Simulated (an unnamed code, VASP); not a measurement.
# Cross-check of SnTeSe between VASP and the unnamed code, part 2 of 2

One calculation is typed for both programs; each brings its own data sets. How far apart do they land? The cell is taken from a series of runs on this material, whose earlier steps may have relaxed, scaled, displaced or heated it; both programs get it as it stands.

VASP 6.6.1 and the unnamed code.

So far: Set-up; VASP: zone-centre phonons, PBE.

## (3) the unnamed code: zone-centre phonons, PBE

Level of this step: the unnamed code beside VASP: Kohn-Sham DFT, plane waves, PBE (unnamed code).

The unnamed code runs on its PAW soft_1 files.

The same cell, functional, mesh and smearing now go to the unnamed code, which takes its cutoff from its data sets.

File input.yaml:

```yaml
crystal:
  lattice:
    - [3.9926122787, 0.0, 0.0]
    - [-1.9963061393, 3.4231266242, 0.0]
    - [0.0, 0.0, 30.0]
  atoms:
    - { symbol: Sn, position: [0.000584541, 0.001169082, 0.3353705612] }
    - { symbol: Se, position: [0.3339969924, 0.6679939847, 0.3875669253] }
    - { symbol: Te, position: [0.6654184666, 0.3308369333, 0.27372918] }
  periodic: [true, true, false]
kpoints:
  mp_grid: { grid: [12, 12, 1] }
hamiltonian:
  xc: pbe
  pseudopotentials: { kind: paw, paw: { folder: soft_1 } }
scf:
  occupations: { method: methfessel_paxton, width: 0.2 }
output:
  eigenvalues: true
phonons:
  method: dfpt
```

Launch:

```
$ dft run input.yaml --threads 8 --pin off --max-ram 16384MiB --backend cpu --events-out ev --progress --plain --runs-dir out
```

Numbers of over 12 decimals in the logs are rounded to 6 here.

The log of the run:

```text
zone centre: on kpoints.mp_grid the ground state, and the responses unless they are solved on pairs of k-points, stand on 43 of the mesh's 144 k-points, reduced under 2 symmetry operations, with k and −k counted as one. Each operation leaves every solved displacement unchanged or reverses it
Engine: dft, x86_64-unknown-linux-gnu
Pseudopotentials: kind: paw
Pseudopotential: Sn, paw, valence charge 14, recommended cutoff 420 eV (normal), soft_1/Sn.paw
Pseudopotential: Se, paw, valence charge 16, recommended cutoff 420 eV (normal), soft_1/Se.paw
Pseudopotential: Te, paw, valence charge 16, recommended cutoff 420 eV (normal), soft_1/Te.paw
Functional definition: PBE
  parameter kappa = 0.804
  parameter beta = 0.066725
  exchange = pbe_x(kappa = kappa, mu = beta*pi^2/3)
  correlation = pbe_c(beta = beta)
Crystal: 3 atoms, lattice volume = 410.017 Å³
Basis set: ecut = 420 eV, 8101 PW (Γ), exchange–correlation on 54×54×432 points (8 copies of the dense FFT grid, shifted against one another)
Bands: 28, of which v1, the nominal top of the filled ones, is band 23 counted from 1 (22 counted from 0)
Symmetry: 2 space group operations
k-points: 43 of 144 (time reversal used)
Non-local potential: Sn, projectors of the file, l = 0: 2, l = 1: 2, l = 2: 2, l = 3: 1
Non-local potential: Se, projectors of the file, l = 0: 2, l = 1: 2, l = 2: 3, l = 3: 1
Non-local potential: Te, projectors of the file, l = 0: 2, l = 1: 2, l = 2: 2, l = 3: 1
PAW form: soft (Blöchl's): semilocal exchange-correlation on the pseudo side does not see the compensation charge
PAW one-centre angular grid: Sn, 590 points (default); XC on 64 Gauss nodes
PAW one-centre angular grid: Se, 590 points (default); XC on 64 Gauss nodes
PAW one-centre angular grid: Te, 590 points (default); XC on 64 Gauss nodes
Initial density: superposition of atomic densities (neutral atoms: chi_scale 0, normalization atom)
Initial wavefunctions: pseudopotential atomic-orbital guess
Functional: x = pbe(κ = 0.804, μ = 0.219515), c = pbe(β = 0.066725)
iter 1 solved again at ethr=1.85e-3 eV; its pass at ethr=3.10e-3 eV (dr2=8.50e-1 eV) is discarded
SCF iter   1: F=—  HF=-18474.140069 eV  |F-HF|=—  |Δ(HF+E_count)|=         —  Δρ=1.10e-2  dr2=8.63e-1  ethr=1.85e-3  ⟨swp⟩=1.1  Hψ=9529  notcnv=0
preconditioner: auto → LDOS  [metal: Δε(μ)=0.044 eV  Ē_g=9.012 eV  σ=0.200 eV  W_gap=0.18  n_scr=48 (ndim 8)  ℏωp=7.3 eV  f_vac=0.753  D(μ)=1.08/eV (n_scr^D=6)  β→1.0]
SCF iter   2: F=—  HF=-18474.038379 eV  |F-HF|=—  |Δ(HF+E_count)|=   1.02e-1  S|Δr|=    0.00e0  Δρ=6.00e-3  dr2=6.17e-1  ethr=1.85e-3  ⟨swp⟩=4.0  Hψ=3084  notcnv=0  defer=9
SCF iter   3: F=—  HF=-18473.958428 eV  |F-HF|=—  |Δ(HF+E_count)|=   8.00e-2  S|Δr|=    0.00e0  Δρ=1.30e-3  dr2=2.38e-2  ethr=1.34e-3  ⟨swp⟩=2.7  Hψ=2157  notcnv=0  defer=10
SCF iter   4: F=—  HF=-18473.955487 eV  |F-HF|=—  |Δ(HF+E_count)|=   2.94e-3  S|Δr|=    0.00e0  Δρ=4.43e-4  dr2=2.47e-3  ethr=5.18e-5  ⟨swp⟩=3.4  Hψ=2487  notcnv=0  defer=10
SCF iter   5: F=—  HF=-18473.955145 eV  |F-HF|=—  |Δ(HF+E_count)|=   3.42e-4  S|Δr|=    0.00e0  Δρ=1.10e-4  dr2=1.20e-4  ethr=5.37e-6  ⟨swp⟩=3.3  Hψ=2016  notcnv=0  defer=10
SCF iter   6: F=—  HF=-18473.955179 eV  |F-HF|=—  |Δ(HF+E_count)|=   3.44e-5  S|Δr|=    0.00e0  Δρ=3.24e-5  dr2=7.04e-6  ethr=2.61e-7  ⟨swp⟩=2.4  Hψ=2308  notcnv=0  defer=10
SCF iter   7: F=—  HF=-18473.955181 eV  |F-HF|=—  |Δ(HF+E_count)|=   1.76e-6  S|Δr|=    0.00e0  Δρ=1.01e-5  dr2=4.45e-7  ethr=1.53e-8  ⟨swp⟩=4.0  Hψ=2681  notcnv=0  defer=10
SCF iter   8: F=—  HF=-18473.955230 eV  |F-HF|=—  |Δ(HF+E_count)|=   4.89e-5  S|Δr|=    0.00e0  Δρ=2.29e-6  dr2=2.65e-8  ethr=9.67e-10  ⟨swp⟩=3.6  Hψ=2323  notcnv=0  defer=10
SCF iter   9: F=—  HF=-18473.955230 eV  |F-HF|=—  |Δ(HF+E_count)|=   5.53e-8  S|Δr|=    0.00e0  Δρ=7.48e-7  dr2=1.82e-9  ethr=5.77e-11  ⟨swp⟩=2.8  Hψ=2361  notcnv=0  defer=10
SCF iter  10: F=—  HF=-18473.955230 eV  |F-HF|=—  |Δ(HF+E_count)|=   2.97e-8  S|Δr|=    0.00e0  Δρ=2.27e-7  dr2=1.40e-10  ethr=3.96e-12  ⟨swp⟩=3.1  Hψ=2517  notcnv=0  defer=10
SCF iter  11: F=—  HF=-18473.955230 eV  |F-HF|=—  |Δ(HF+E_count)|=   5.97e-9  S|Δr|=    0.00e0  Δρ=5.34e-8  dr2=1.55e-11  ethr=1.00e-12  ⟨swp⟩=2.9  Hψ=2016  notcnv=0  defer=10
SCF iter  12: F=-18473.955230 eV  HF=-18473.955230 eV  |F-HF|=3.64e-11  |Δ(HF+E_count)|=  8.44e-10  S|Δr|=    0.00e0  Δρ=1.29e-8  dr2=7.05e-13  ethr=1.00e-12  ⟨swp⟩=15.0  Hψ=7806  notcnv=0
SCF 1 converged in 12 iterations: F = -18473.955230 eV  dr2 = 7.05e-13
  greatest PAW one-centre occupation: 1.000 electrons in one spin orbital (limit 2), on the Se atom at site 1 (counted from 0), in its partial waves of l = 2
DFPT response loops at Γ: preconditioner auto → none (partly filled bands, converged f_vac=0.757); β = 0.50; Broyden in place of MSR1
SCF converged after 12 iterations
Stability not checked: this state was not tested for a lower state beside it, because cold or Methfessel-Paxton smearing, or corrected tetrahedra, fill the levels in a way that the test cannot read (fill_not_monotonic; see scf.lower_state_search)
Free energy (F): -18473.955230 eV
Harris-Foulkes:  -18473.955230 eV  (|F-HF|=3.64e-11)
Internal energy: -18473.954192 eV  (E = F + TS)
E sigma→0 (E₀):  -18473.954971 eV
Entropy (-TS):   -0.001039 eV (-0.346 meV/atom)
Fermi energy:    -5.178844 eV
--- Per-component energies (eV) ---
  E_band       = -1374.168750
  E_kinetic    = 449.437170
  E_local      = -86180.765438  (includes V_loc(G=0)·N_el)
  E_nonlocal   = -143.376310
  E_hartree    = 42840.577175
  E_xc         = -331.795267
  E_vxc        = -270.423361  (∫ρ·V_xc dr)
  E_paw        = -11172.379955  (= ΣΔE_a)
  E_vpaw       = -910.195218  (= ΣTr[D̂ρ^β])
  E_aug_tail   = 0.000008  (compensation charges beyond the density's cutoff)
  E_ewald      = 36064.348426
  E_smearing   = -0.001039  (= −TS)
  E_closure    = 0.000000  (closes the sum)
  Σ components = -18473.955230   (vs F -18473.955230, Δ=0.00e0)
--- Band table (eV; the first three rows and the last of 43) ---
  k-point 0: bands = [... 19 lower, -6.3842, -6.3414, -5.1260, -5.0502, -4.5118, -2.4372, -1.6206 (-1.6206°), -1.5636, ... 1 higher]
  k-point 1: bands = [... 19 lower, -6.8326, -6.5216, -5.6143, -5.1736, -4.1143, -2.1623, -1.5712 (-1.5712°), -1.4684, ... 1 higher]
  k-point 2: bands = [... 19 lower, -6.8492, -6.8468, -6.4816, -5.3108, -3.8756, -2.2125, -1.1239 (-1.1239°), -0.9381, ... 1 higher]
  k-point 42: bands = [... 19 lower, -8.8017, -8.0250, -6.9012, -6.1676, -4.2415, -1.5603, -0.6955, -0.1572, ... 1 higher]
  ° read free of the cell's end (the report's vacuum.weakly_bound_levels)
--- Phonons (Γ-DFPT): 9 representative perturbations + reference, on 43 of 144 k-points (Σ response iterations 32) ---
  k mesh reduced under 2 symmetry operations, with k and −k counted as one. Each operation leaves every solved displacement unchanged or reverses it
  ASR residual: 1.465e-4 → 0.000e0 eV/Å²; symmetrization residual: 3.529e-5 eV/Å²
  ASR residual per site (eV/Å²): 1.47e-4 3.27e-5 2.94e-5
  Γ frequencies (cm⁻¹): 0.00 0.00 0.00 76.20 78.95 116.07 118.80 130.54 209.12
  non-analytic LO–TO correction: not included (Born effective charges unavailable; polar crystals: no LO–TO splitting at Γ)
```

Run time: 52 s. Hardware: 8 threads of AMD EPYC 7B13 (Zen 3), shared host; peak memory 2.3 GiB.

Reading the cycles: dr2 is the Hartree energy of the density residual (eV), the measure of convergence; HF is the Harris–Foulkes estimate of the energy, which meets the free energy F at convergence.

## (4) Differences

Known differences besides the potentials themselves: the unnamed code cuts the interaction across the vacuum, VASP repeats the sheet with a dipole correction (LDIPOL); the data sets hold 46 valence electrons in the unnamed code (on its PAW soft_1 files) and 26 in VASP; the cutoff is 420 eV in the unnamed code and 500 eV in VASP. Total energies have different zeros and are not compared.

Compared:

| quantity | unnamed code | VASP | difference |
| --- | --- | --- | --- |
| frequency 1 of the sorted lists (cm⁻¹) | 0.0 | -43.0 | +43.0 |

That frequency is where the two lists differ most. Here are all the zone-centre modes by rising frequency (cm⁻¹; imaginary ones negative). Three are rigid translations and should lie at zero:

| program | modes |
| --- | --- |
| unnamed code | 0.0, 0.0, 0.0, 76.2, 79.0, 116.1, 118.8, 130.5, 209.1 |
| VASP | -43.0, -0.3, -0.1, 76.4, 79.2, 116.1, 119.1, 126.6, 204.4 |

Not compared: the zone-centre modes one by one (VASP has an acoustic mode far from zero). Where the cell holds vacuum, a pressure given here is an average over it and none of the material.

## (5) Summary of results

| Quantity | Value |
| --- | --- |
| difference in frequency 1 of the sorted lists (zone-centre phonons, PBE) | 43 cm⁻¹ |

The difference in frequency 1 of the sorted lists is 43 cm⁻¹ (zone-centre phonons, PBE). The data sets hold unlike numbers of valence electrons (46 in the unnamed code and 26 in VASP), so part of the differences may come from the potentials. What causes the difference of the zone-centre phonons, PBE pair stays open here. How closely two codes agree says nothing of how well the functional describes the real material.

## Rerun: the dipole correction in a response run

The run discussed here is shown in an earlier part, not in this one.

The input of VASP's phonon run of SnTeSe at PBE combines linear response (IBRION = 8) with the dipole correction (LDIPOL). VASP doesn't warn of that, but in this version the combination can spoil the modes that move atoms along the normal. The modes show it: a free slab can be moved in any direction at no cost, so three of them must be zero, yet only two lie within 10 cm⁻¹ of zero.

The rerun leaves the dipole correction out. Changes to INCAR:

```diff
-LDIPOL = .TRUE.
-IDIPOL = 3
-DIPOL = 0.5 0.5 0.332
-LVHAR = .TRUE.
-KPAR = 2
+KPAR = 16
```

KPAR shares the k points among the ranks. The runs side by side:

| run | LDIPOL |
| --- | --- |
| first run | on |
| rerun | off |
| finite displacements | on |

The modes in cm⁻¹, with imaginary ones negative and each column sorted, so that a row need not be the same vibration throughout:

| no. | first run | rerun | finite displacements | unnamed code, unchanged |
| --- | --- | --- | --- | --- |
| 1 | -43.0 | -0.3 | -0.2 | 0.0 |
| 2 | -0.3 | -0.2 | 0.0 | 0.0 |
| 3 | -0.1 | 0.0 | 0.0 | 0.0 |
| 4 | 76.4 | 76.4 | 76.3 | 76.2 |
| 5 | 79.2 | 79.2 | 79.1 | 79.0 |
| 6 | 116.1 | 116.1 | 116.1 | 116.1 |
| 7 | 119.1 | 119.1 | 119.0 | 118.8 |
| 8 | 126.6 | 131.0 | 131.0 | 130.5 |
| 9 | 204.4 | 209.7 | 209.8 | 209.1 |

Finite displacements (IBRION = 6) are an independent check, and do work with the dipole correction. Row by row, the rerun and that check differ by at most 0.2 cm⁻¹. The first run was on 2 MPI ranks of Intel Xeon Platinum 8375C at 2.90GHz (Ice Lake), shared host. The new runs used another build of VASP 6.6.1, on 16 MPI ranks of AMD EPYC (Zen 4) in a virtual machine, shared host.

Row by row, the first run and the rerun differ most at no. 1 (-43.0 against -0.3 cm⁻¹) and no. 9 (204.4 against 209.7 cm⁻¹). Row by row, the rerun and the unnamed code differ by at most 0.6 cm⁻¹. These values supersede the first ones. Other numbers and conclusions above still rest on the first settings, and may be off too.

[Lines on the potential files, build, host, timing and source positions are cut from VASP's logs without a mark.]

[Logs are printed without paths, hosts, clocks, repeated set-up lines and the standing remarks that a program may print on its own settings, such as how far it seeks lower states.]

[Hosts, paths, dates, database ids (printed as entryN), source tags and the programs' standing remarks are cut or masked in the printed files.]

[VASP runs that did not converge can be left out without a line of their own.]
